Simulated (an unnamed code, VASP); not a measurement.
# Mo2N in two plane-wave programs, part 2 of 2

Aim: how closely do two programs agree when they are given the same cell, functional and k mesh? The cell is taken from a series of runs on this material, whose earlier steps may have relaxed, scaled, displaced or heated it; both programs get it as it stands.

VASP 6.6.1 and the unnamed code.

So far: The structure; the unnamed code: zone-centre phonons, PBE.

### 3. VASP: zone-centre phonons, PBE

Level of this step: PBE, no spin polarisation; plane waves and PAW (N, Mo_sv) (VASP).

The same cell, functional, mesh and smearing now go to VASP, with its own data sets.

Lines of VASP's logs that name or quote its potential files are left out.

Contents of INCAR:

```
SYSTEM = Mo2N
PREC = Accurate
ENCUT = 600
EDIFF = 1E-08
NELM = 120
ISMEAR = 1
SIGMA = 0.2
LREAL = .FALSE.
ALGO = Normal
GGA = PE
NBANDS = 22
LASPH = .TRUE.
LORBIT = 11
LWAVE = .FALSE.
LCHARG = .FALSE.
ISIF = 2
LDIPOL = .TRUE.
IDIPOL = 3
DIPOL = 0.5 0.5 0.35
LVHAR = .TRUE.
IBRION = 8
GGA_COMPAT = .FALSE.
NELMDL = -8
KPAR = 2
```

Contents of POSCAR:

```
Mo2N
1.0
    2.8851798055      0.0000000000      0.0000000000
   -1.4425899027      2.4986390061      0.0000000000
    0.0000000000      0.0000000000     28.6000000000
N Mo
1 2
Direct
    0.0000000000      0.0000000000      0.3496503497
    0.3333333333      0.6666666667      0.3952452428
    0.6666666667      0.3333333333      0.3040554565
```

Contents of KPOINTS:

```
Automatic mesh
0
Gamma
18 18 1
0 0 0
```

The projector-augmented-wave data sets are N and Mo_sv (PBE family, release 64).

Run with:

```sh
$ mpirun -np 2 vasp_std
```

Numbers of over 12 decimals in the logs are rounded to 6 here.

Log:

```text
[banner, memory and clock lines left out]
running    2 mpi-ranks, on    1 nodes
 distrk:  each k-point on    1 cores,    2 groups
 distr:  one band on    1 cores,    1 groups

 POSCAR found type information on POSCAR N Mo
 POSCAR found :  2 types and       3 ions
 LDA part: xc-table for (Slater+PW92), standard interpolation
 POSCAR, INCAR and KPOINTS ok, starting setup
 FFT: planning ... GRIDC
 FFT: planning ... GRID_SOFT
 FFT: planning ... GRID
 WAVECAR not read
 entering main loop
       N       E                     dE             d eps       ncg     rms          rms(c)
DAV:   1     0.319943350269E+03    0.31994E+03   -0.19402E+04  2164   0.133E+03
DAV:   2    -0.100763866321E+02   -0.33002E+03   -0.31791E+03  2072   0.355E+02
DAV:   3    -0.310672733573E+02   -0.20991E+02   -0.20036E+02  2082   0.802E+01
DAV:   4    -0.318244463748E+02   -0.75717E+00   -0.74204E+00  2016   0.139E+01
DAV:   5    -0.318537002683E+02   -0.29254E-01   -0.29189E-01  2096   0.227E+00
DAV:   6    -0.318549773862E+02   -0.12771E-02   -0.12768E-02  2174   0.365E-01
DAV:   7    -0.318549904268E+02   -0.13041E-04   -0.13040E-04  2124   0.368E-02
DAV:   8    -0.318549906158E+02   -0.18893E-06   -0.18903E-06  2124   0.483E-03    0.293E+01
DAV:   9    -0.285085371886E+02    0.33465E+01   -0.23653E+01  1892   0.329E+01    0.843E+00
DAV:  10    -0.281337637149E+02    0.37477E+00   -0.34722E+00  1874   0.116E+01    0.665E+00
DAV:  11    -0.279987070105E+02    0.13506E+00   -0.65014E-01  1826   0.607E+00    0.490E-01
DAV:  12    -0.279969684712E+02    0.17385E-02   -0.33632E-02  1892   0.147E+00    0.240E-01
DAV:  13    -0.279963433555E+02    0.62512E-03   -0.17482E-03  2100   0.334E-01    0.851E-02
DAV:  14    -0.279960951505E+02    0.24821E-03   -0.28878E-04  1980   0.110E-01    0.337E-02
[...]
DAV:  22    -0.279962918232E+02   -0.10675E-04   -0.49300E-07  1472   0.146E-03    0.355E-04
DAV:  23    -0.279962977168E+02   -0.58936E-05   -0.24797E-07  1496   0.122E-03    0.245E-04
DAV:  24    -0.279962999065E+02   -0.21897E-05   -0.78935E-08  1434   0.674E-04    0.110E-04
DAV:  25    -0.279963005669E+02   -0.66043E-06   -0.16187E-08  1220   0.332E-04    0.580E-05
DAV:  26    -0.279963007181E+02   -0.15117E-06   -0.31423E-09  1120   0.179E-04    0.273E-05
DAV:  27    -0.279963007563E+02   -0.38222E-07   -0.38937E-10  1096   0.876E-05    0.978E-06
DAV:  28    -0.279963007708E+02   -0.14502E-07   -0.14171E-10  1036   0.559E-05    0.314E-06
DAV:  29    -0.279963007720E+02   -0.11828E-08    0.21970E-10   898   0.258E-05
   1 F= -.27996301E+02 E0= -.27995404E+02  d E =-.269114E-02
 Linear response reoptimize wavefunctions to high precision
DAV:   1    -0.279963007727E+02   -0.72760E-09    0.28312E-10   940   0.123E-05
DAV:   2    -0.279963007728E+02   -0.14552E-10    0.30298E-10   898   0.561E-06
 Linear response DOF=           4
 Linear response progress:
  Degree of freedom:   1/  4
       N       E                     dE             d eps       ncg     rms          rms(c)
RMM:   1    -0.239725326887E+00   -0.23973E+00    0.57430E-02  8555   0.239E+00
RMM:   2    -0.226158697737E+00    0.13567E-01   -0.20974E-02  6341   0.607E-01    0.290E-01
RMM:   3    -0.227379583590E+00   -0.12209E-02   -0.34907E-03  6729   0.211E-01    0.155E-01
RMM:   4    -0.228957526662E+00   -0.15779E-02   -0.73384E-04  6581   0.134E-01    0.272E-02
RMM:   5    -0.228979112321E+00   -0.21586E-04   -0.65083E-05  7663   0.356E-02    0.641E-03
RMM:   6    -0.228929161268E+00    0.49951E-04   -0.60118E-06  7493   0.863E-03    0.225E-03
RMM:   7    -0.228925499229E+00    0.36620E-05   -0.46753E-07  7179   0.295E-03    0.582E-04
RMM:   8    -0.228930070574E+00   -0.45713E-05   -0.41815E-07  8056   0.107E-03    0.307E-04
RMM:   9    -0.228933730340E+00   -0.36598E-05   -0.10639E-07  7463   0.449E-04    0.750E-05
RMM:  10    -0.228932625657E+00    0.11047E-05   -0.11190E-07  7811   0.167E-04    0.179E-05
RMM:  11    -0.228932626746E+00   -0.10882E-08   -0.44121E-08  7899   0.585E-05    0.619E-06
 first order change of Fermi-energy   0.33361E-02
 force on displaced ion       1 direction 1 :  -1.530   0.000   0.000
 Linear response progress:
  Degree of freedom:   2/  4
       N       E                     dE             d eps       ncg     rms          rms(c)
RMM:   1    -0.318448754519E+00   -0.31845E+00   -0.13211E-01  4689   0.326E+00
RMM:   2    -0.285588106266E+00    0.32861E-01   -0.41308E-02  2490   0.108E+00    0.957E-01
RMM:   3    -0.550771949088E+00   -0.26518E+00   -0.49664E-01  3413   0.200E+00    0.288E+00
RMM:   4    -0.262955157814E+00    0.28782E+00   -0.15389E-01  2959   0.164E+00    0.396E-01
RMM:   5    -0.265155917995E+00   -0.22008E-02   -0.92933E-03  2650   0.384E-01    0.263E-01
RMM:   6    -0.264186243135E+00    0.96967E-03   -0.10600E-03  2274   0.192E-01    0.182E-02
RMM:   7    -0.264198709114E+00   -0.12466E-04   -0.14392E-04  2894   0.465E-02    0.852E-03
RMM:   8    -0.264185144998E+00    0.13564E-04   -0.11475E-05  2746   0.108E-02    0.292E-03
RMM:   9    -0.264205216620E+00   -0.20072E-04   -0.23874E-06  2741   0.456E-03    0.198E-03
RMM:  10    -0.264220094930E+00   -0.14878E-04   -0.13346E-06  2714   0.255E-03    0.820E-04
RMM:  11    -0.264229583436E+00   -0.94885E-05   -0.27047E-06  2698   0.220E-03    0.356E-04
RMM:  12    -0.264229150456E+00    0.43298E-06   -0.17171E-06  3025   0.833E-04    0.270E-04
RMM:  13    -0.264225523918E+00    0.36265E-05   -0.59790E-07  2940   0.931E-04    0.167E-04
RMM:  14    -0.264223466959E+00    0.20570E-05   -0.12947E-08  2969   0.363E-04    0.109E-04
RMM:  15    -0.264221668227E+00    0.17987E-05    0.20863E-07  2936   0.408E-04    0.436E-05
RMM:  16    -0.264220959648E+00    0.70858E-06   -0.54590E-08  2899   0.135E-04    0.189E-05
RMM:  17    -0.264220710209E+00    0.24944E-06    0.13534E-08  2917   0.142E-04    0.109E-05
RMM:  18    -0.264220756781E+00   -0.46573E-07   -0.34005E-08  2909   0.542E-05    0.102E-05
RMM:  19    -0.264220870108E+00   -0.11333E-06   -0.54423E-10  2922   0.314E-05    0.100E-05
RMM:  20    -0.264221167288E+00   -0.29718E-06    0.94822E-09  2856   0.574E-05    0.927E-06
 first order change of Fermi-energy  -0.33611E-01
 force on displaced ion       1 direction 3 :  -0.000  -0.000   3.720
 Linear response progress:
  Degree of freedom:   3/  4
       N       E                     dE             d eps       ncg     rms          rms(c)
RMM:   1    -0.742920529703E+00   -0.74292E+00    0.37568E+00  7606   0.207E+01
RMM:   2    -0.541674822358E+00    0.20125E+00   -0.30285E-01 10442   0.389E+00    0.209E-01
RMM:   3    -0.540223226430E+00    0.14516E-02   -0.11048E-02 14376   0.615E-01    0.120E-01
RMM:   4    -0.538668506717E+00    0.15547E-02   -0.18592E-03 15465   0.227E-01    0.397E-02
RMM:   5    -0.538533659045E+00    0.13485E-03   -0.38041E-04 16229   0.803E-02    0.276E-02
RMM:   6    -0.538542301913E+00   -0.86429E-05   -0.32045E-04 14819   0.406E-02    0.980E-03
RMM:   7    -0.538657231254E+00   -0.11493E-03   -0.42792E-04 14392   0.237E-02    0.316E-03
RMM:   8    -0.538757697834E+00   -0.10047E-03   -0.30078E-04 14654   0.142E-02    0.103E-03
RMM:   9    -0.538749380669E+00    0.83172E-05   -0.16501E-04 15322   0.664E-03    0.273E-04
RMM:  10    -0.538751163780E+00   -0.17831E-05   -0.10843E-04 16946   0.375E-03    0.167E-04
RMM:  11    -0.538752760939E+00   -0.15972E-05   -0.69001E-05 15989   0.239E-03    0.776E-05
RMM:  12    -0.538752636858E+00    0.12408E-06   -0.44393E-05 16681   0.154E-03    0.661E-05
RMM:  13    -0.538753822226E+00   -0.11854E-05   -0.28265E-05 15534   0.103E-03    0.566E-05
RMM:  14    -0.538753491205E+00    0.33102E-06   -0.17910E-05 14988   0.673E-04    0.986E-05
RMM:  15    -0.538753404453E+00    0.86752E-07   -0.11989E-05 14813   0.457E-04    0.124E-04
RMM:  16    -0.538754048375E+00   -0.64392E-06   -0.77961E-06 14211   0.342E-04    0.106E-04
RMM:  17    -0.538754518322E+00   -0.46995E-06   -0.50022E-06 15137   0.241E-04    0.931E-05
RMM:  18    -0.538754394787E+00    0.12353E-06   -0.30872E-06 14664   0.154E-04    0.107E-04
 first order change of Fermi-energy   0.22728E-03
 force on displaced ion       2 direction 1 :  -2.969   0.004   0.001
 Linear response progress:
  Degree of freedom:   4/  4
       N       E                     dE             d eps       ncg     rms          rms(c)
RMM:   1    -0.114317140665E+01   -0.11432E+01    0.37588E+00  2097   0.205E+01
RMM:   2    -0.948005379183E+00    0.19517E+00   -0.49214E-01  2386   0.408E+00    0.194E+00
RMM:   3    -0.282576502938E+01   -0.18778E+01   -0.20197E+00  3155   0.548E+00    0.803E+00
RMM:   4    -0.771760735982E+00    0.20540E+01   -0.97975E-01  3312   0.418E+00    0.620E-01
RMM:   5    -0.766059793308E+00    0.57009E-02   -0.65032E-02  3266   0.105E+00    0.195E-01
RMM:   6    -0.766890627349E+00   -0.83083E-03   -0.99789E-03  3458   0.395E-01    0.574E-02
RMM:   7    -0.767305877317E+00   -0.41525E-03   -0.24497E-03  3589   0.154E-01    0.304E-02
RMM:   8    -0.767400793191E+00   -0.94916E-04   -0.46081E-04  3324   0.734E-02    0.134E-02
RMM:   9    -0.767452129794E+00   -0.51337E-04   -0.30745E-04  3229   0.380E-02    0.787E-03
RMM:  10    -0.767548438673E+00   -0.96309E-04    0.75239E-05  3265   0.214E-02    0.466E-03
RMM:  11    -0.767588887668E+00   -0.40449E-04    0.76595E-05  3266   0.122E-02    0.156E-03
RMM:  12    -0.767625390025E+00   -0.36502E-04    0.84707E-05  3072   0.869E-03    0.104E-03
RMM:  13    -0.767629925079E+00   -0.45351E-05    0.43241E-05  3197   0.496E-03    0.551E-04
RMM:  14    -0.767622740796E+00    0.71843E-05    0.35954E-05  3460   0.295E-03    0.580E-04
[...]
RMM:  23    -0.767591007908E+00   -0.77295E-06    0.53337E-07  3204   0.760E-05    0.897E-06
RMM:  24    -0.767591331567E+00   -0.32366E-06    0.37553E-07  3083   0.552E-05    0.222E-06
RMM:  25    -0.767591411927E+00   -0.80360E-07    0.21339E-07  3230   0.326E-05    0.214E-06
RMM:  26    -0.767591388800E+00    0.23127E-07    0.15344E-07  3193   0.197E-05    0.234E-06
RMM:  27    -0.767591331410E+00    0.57390E-07    0.77154E-08  3156   0.158E-05    0.445E-07
RMM:  28    -0.767591308904E+00    0.22506E-07    0.57939E-08  3037   0.101E-05    0.894E-07
RMM:  29    -0.767591295237E+00    0.13667E-07    0.22328E-08  2923   0.719E-06    0.479E-07
RMM:  30    -0.767591289149E+00    0.60883E-08    0.21668E-08  2259   0.536E-06    0.375E-07
 first order change of Fermi-energy  -0.17571E+00
 force on displaced ion       2 direction 3 :   0.000   0.000 -42.535
 Linear response finished
```

Hardware: 2 MPI ranks of AMD EPYC 9R45 (Zen 5), shared host.

From OUTCAR (step 3):

```text
ion  position               nearest neighbor table
   1  0.000  0.000  0.350-   2 2.12   2 2.12   2 2.12   3 2.12   3 2.12   3 2.12
   2  0.333  0.667  0.395-   1 2.12   1 2.12   1 2.12   3 3.09   3 3.09   3 3.09
   3  0.667  0.333  0.304-   1 2.12   1 2.12   1 2.12   2 3.09   2 3.09   2 3.09

  LATTYP: Found a hexagonal cell.
 ALAT       =     2.8851798055
 C/A-ratio  =     9.9127270839

 Subroutine GETGRP returns: Found 12 space group operations
 (whereof  6 operations were pure point group operations)

The static configuration has the point symmetry C_3v.
 The point group associated with its full space group is D_3d.

 Found     37 irreducible k-points:

   k-points           NKPTS =     37   k-points in BZ     NKDIM =     37   number of bands    NBANDS=     22

   dimension x,y,z NGX =    24 NGY =   24 NGZ =  240
   dimension x,y,z NGXF=    48 NGYF=   48 NGZF=  480

   ENCUT  =  600.0 eV  44.10 Ry    6.64 a.u.   5.76  5.76 57.12*2*pi/ulx,y,z

   NELECT =      33.0000    total number of electrons

 k-points in reciprocal lattice and weights: Automatic mesh
   0.00000000  0.00000000  0.00000000       0.003
   0.05555556  0.00000000  0.00000000       0.019
   0.11111111  0.00000000  0.00000000       0.019
   0.16666667 -0.00000000  0.00000000       0.019
   0.22222222 -0.00000000  0.00000000       0.019
   0.27777778  0.00000000  0.00000000       0.019
   0.33333333  0.00000000  0.00000000       0.019
   0.38888889  0.00000000  0.00000000       0.019
   0.44444444 -0.00000000  0.00000000       0.019
[...]
0.33333333  0.27777778  0.00000000       0.037
   0.33333333  0.33333333  0.00000000       0.006

 dipolmoment           0.000000      0.000000     -0.000000 electrons x Angstroem

 average (electrostatic) potential at core
       1 -72.7102       2 -84.0557       3 -84.0556

  Total       -1.5782791     -1.5782791      0.0559450     -0.0000000      0.0000000     -0.0000000
  in kB      -12.2645595    -12.2645595      0.4347401     -0.0000000      0.0000000     -0.0000000
  external PRESSURE =      -8.0314596 kB  Pullay stress =       0.0000000 kB

  energy-cutoff  :      600.00
  volume of cell :      206.18
      direct lattice vectors                 reciprocal lattice vectors
     2.885179805  0.000000000  0.000000000     0.346598849  0.200108939  0.000000000
    -1.442589903  2.498639006  0.000000000     0.000000000  0.400217878  0.000000000
     0.000000000  0.000000000 28.600000000     0.000000000  0.000000000  0.034965035

 POSITION                                       TOTAL-FORCE (eV/Angst)
 -----------------------------------------------------------------------------------
      0.00000      0.00000     10.00000        -0.000000     -0.000000     -0.000000
     -0.00000      1.66576     11.30401         0.000000     -0.000000      0.045289
      1.44259      0.83288      8.69599         0.000000      0.000000     -0.045289
 -----------------------------------------------------------------------------------
    total drift:                                0.000000     -0.000000     -0.000033

 Eigenvectors and eigenvalues of the dynamical matrix
 ----------------------------------------------------

   1 f  =   20.046074 THz   125.953196 2PiTHz  668.665045 cm-1    82.903862 meV
             X         Y         Z           dx          dy          dz
      0.000000  0.000000 10.000000     0.000000    0.000000   -0.568469
     -0.000000  1.665759 11.304014     0.000000    0.000000    0.581740
      1.442590  0.832880  8.695986    -0.000000   -0.000000    0.581740

   2 f  =    6.142124 THz    38.592105 2PiTHz  204.879210 cm-1    25.401773 meV
             X         Y         Z           dx          dy          dz
      0.000000  0.000000 10.000000    -0.000000   -0.000000   -0.000000
     -0.000000  1.665759 11.304014    -0.000000   -0.000000   -0.707107
      1.442590  0.832880  8.695986     0.000000    0.000000    0.707107

   3 f  =    5.353643 THz    33.637931 2PiTHz  178.578310 cm-1    22.140879 meV
             X         Y         Z           dx          dy          dz
      0.000000  0.000000 10.000000    -0.364290   -0.893859   -0.000000
     -0.000000  1.665759 11.304014     0.069749    0.171142    0.000000
      1.442590  0.832880  8.695986     0.069749    0.171142   -0.000000

   4 f  =    5.353643 THz    33.637931 2PiTHz  178.578310 cm-1    22.140879 meV
             X         Y         Z           dx          dy          dz
      0.000000  0.000000 10.000000    -0.893859    0.364290    0.000000
     -0.000000  1.665759 11.304014     0.171142   -0.069749    0.000000
      1.442590  0.832880  8.695986     0.171142   -0.069749    0.000000

   5 f  =    3.628763 THz    22.800191 2PiTHz  121.042510 cm-1    15.007352 meV
             X         Y         Z           dx          dy          dz
      0.000000  0.000000 10.000000     0.000000    0.000000   -0.000000
     -0.000000  1.665759 11.304014    -0.266863   -0.654816    0.000000
      1.442590  0.832880  8.695986     0.266863    0.654816   -0.000000

   6 f  =    3.628763 THz    22.800191 2PiTHz  121.042510 cm-1    15.007352 meV
             X         Y         Z           dx          dy          dz
      0.000000  0.000000 10.000000     0.000000   -0.000000   -0.000000
     -0.000000  1.665759 11.304014     0.654816   -0.266863   -0.000000
      1.442590  0.832880  8.695986    -0.654816    0.266863   -0.000000

   7 f/i=    0.003228 THz     0.020283 2PiTHz    0.107680 cm-1     0.013351 meV
             X         Y         Z           dx          dy          dz
      0.000000  0.000000 10.000000     0.105872   -0.238957    0.000000
     -0.000000  1.665759 11.304014     0.276480   -0.624023   -0.000000
      1.442590  0.832880  8.695986     0.276480   -0.624023    0.000000

   8 f/i=    0.003228 THz     0.020283 2PiTHz    0.107680 cm-1     0.013351 meV
             X         Y         Z           dx          dy          dz
      0.000000  0.000000 10.000000    -0.238957   -0.105872    0.000000
     -0.000000  1.665759 11.304014    -0.624023   -0.276480   -0.000000
      1.442590  0.832880  8.695986    -0.624023   -0.276480    0.000000

   9 f/i=   16.964384 THz   106.590370 2PiTHz  565.870947 cm-1    70.159024 meV
             X         Y         Z           dx          dy          dz
      0.000000  0.000000 10.000000     0.000000    0.000000    0.822705
     -0.000000  1.665759 11.304014     0.000000    0.000000    0.401968
      1.442590  0.832880  8.695986     0.000000    0.000000    0.401968

 ELASTIC MODULI CONTR FROM IONIC RELAXATION (kBar)
 Direction    XX          YY          ZZ          XY          YZ          ZX
 --------------------------------------------------------------------------------
 XX        -271.0863   -204.9708   -279.7430     -0.0000     38.4571      0.0000
 YY        -204.9708   -271.0863   -279.7430     -0.0000    -38.4571     -0.0000
 ZZ        -279.7430   -279.7430   -328.7679     -0.0000     -0.0000     -0.0000
 XY          -0.0000     -0.0000     -0.0000    -33.0578     -0.0000     54.6777
 YZ          38.4571    -38.4571     -0.0000     -0.0000    -44.7382     -0.0000
 ZX           0.0000     -0.0000     -0.0000     54.6777     -0.0000    -90.4369
 --------------------------------------------------------------------------------

 vacuum level on the upper side and lower side of the slab         3.191         3.191
```

This run has no spin polarisation, so a moment on Mo, if there is one, isn't seen. Its electron count is odd, so without a moment it is a metal by construction. Energies printed during the response cycles are not total energies of the cell.

### 4. Side by side

Known differences besides the potentials themselves: the unnamed code cuts the interaction across the vacuum, VASP repeats the sheet with a dipole correction (LDIPOL); the cutoff is 420 eV in the unnamed code and 600 eV in VASP. Total energies have different zeros and are not compared.

Both answers:

```
                              quantity  unnamed   VASP  difference
frequency 1 of the sorted lists (cm⁻¹)     0.0  -565.9      +565.9
```

That frequency is where the two lists differ most. Here are all the zone-centre modes by rising frequency (cm⁻¹; imaginary ones negative). Three are rigid translations and should lie at zero:

```csv
program,modes
unnamed code,"0.0, 0.0, 0.0, 120.5, 120.5, 176.9, 176.9, 204.3, 613.5"
VASP,"-565.9, -0.1, -0.1, 121.0, 121.0, 178.6, 178.6, 204.9, 668.7"
```

Not compared: the zone-centre modes one by one (VASP has an acoustic mode far from zero). Where the cell holds vacuum, a pressure given here is an average over it and none of the material.

### 5. What came out

| Item | Value |
| --- | --- |
| difference in frequency 1 of the sorted lists (zone-centre phonons, PBE) | 566 cm⁻¹ |

In words: The difference in frequency 1 of the sorted lists is 566 cm⁻¹ (zone-centre phonons, PBE). What causes the difference of the zone-centre phonons, PBE pair stays open here. Such differences can come from data sets, numerical settings and the points named under the comparisons, not from the functional's error against experiment.

### A fault in the set-up: the dipole correction in a response run

The input of VASP's phonon run in step 3 combines linear response (IBRION = 8) with the dipole correction (LDIPOL). VASP doesn't warn of that, but in this version the combination can spoil the modes that move atoms along the normal. The modes show it: a free slab can be moved in any direction at no cost, so three of them must be zero, yet only two lie within 10 cm⁻¹ of zero.

The rerun leaves the dipole correction out. Changes to INCAR:

```diff
-LDIPOL = .TRUE.
-IDIPOL = 3
-DIPOL = 0.5 0.5 0.35
-LVHAR = .TRUE.
-KPAR = 2
+KPAR = 4
```

KPAR shares the k points among the ranks. The runs of the test:

| run | LDIPOL |
| --- | --- |
| first run | on |
| rerun | off |
| finite displacements | on |

The modes in cm⁻¹, with imaginary ones negative and each column sorted, so that a row need not be the same vibration throughout:

| no. | first run | rerun | finite displacements | unnamed code, unchanged |
| --- | --- | --- | --- | --- |
| 1 | -565.9 | -0.4 | -0.3 | 0.0 |
| 2 | -0.1 | -0.4 | -0.3 | 0.0 |
| 3 | -0.1 | -0.1 | 0.0 | 0.0 |
| 4 | 121.0 | 120.6 | 120.3 | 120.5 |
| 5 | 121.0 | 120.6 | 120.3 | 120.5 |
| 6 | 178.6 | 178.4 | 176.2 | 176.9 |
| 7 | 178.6 | 178.4 | 176.2 | 176.9 |
| 8 | 204.9 | 205.1 | 205.0 | 204.3 |
| 9 | 668.7 | 614.6 | 614.6 | 613.5 |

Finite displacements (IBRION = 6) are an independent check, and do work with the dipole correction. Row by row, the rerun and that check differ by at most 2.3 cm⁻¹. Differences are taken before rounding. The first run was on 2 MPI ranks of AMD EPYC 9R45 (Zen 5), shared host. The new runs used another build of VASP 6.6.1, on 4 MPI ranks of AMD EPYC (Zen 4) in a virtual machine, shared host.

Row by row, the first run and the rerun differ most at no. 1 (-565.9 against -0.4 cm⁻¹) and no. 9 (668.7 against 614.6 cm⁻¹). Row by row, the rerun and the unnamed code differ by at most 1.6 cm⁻¹. The new values replace the first ones. The other numbers above are still those of the first settings.

[Lines on the potential files, build, host, timing and source positions are cut from VASP's logs without a mark.]

[Logs are printed without paths, hosts, clocks, repeated set-up lines and the standing remarks that a program may print on its own settings, such as how far it seeks lower states.]

[Hosts, paths, dates, database ids (printed as entryN), source tags and the programs' standing remarks are cut or masked in the printed files.]

[VASP runs that did not converge can be left out without a line of their own.]
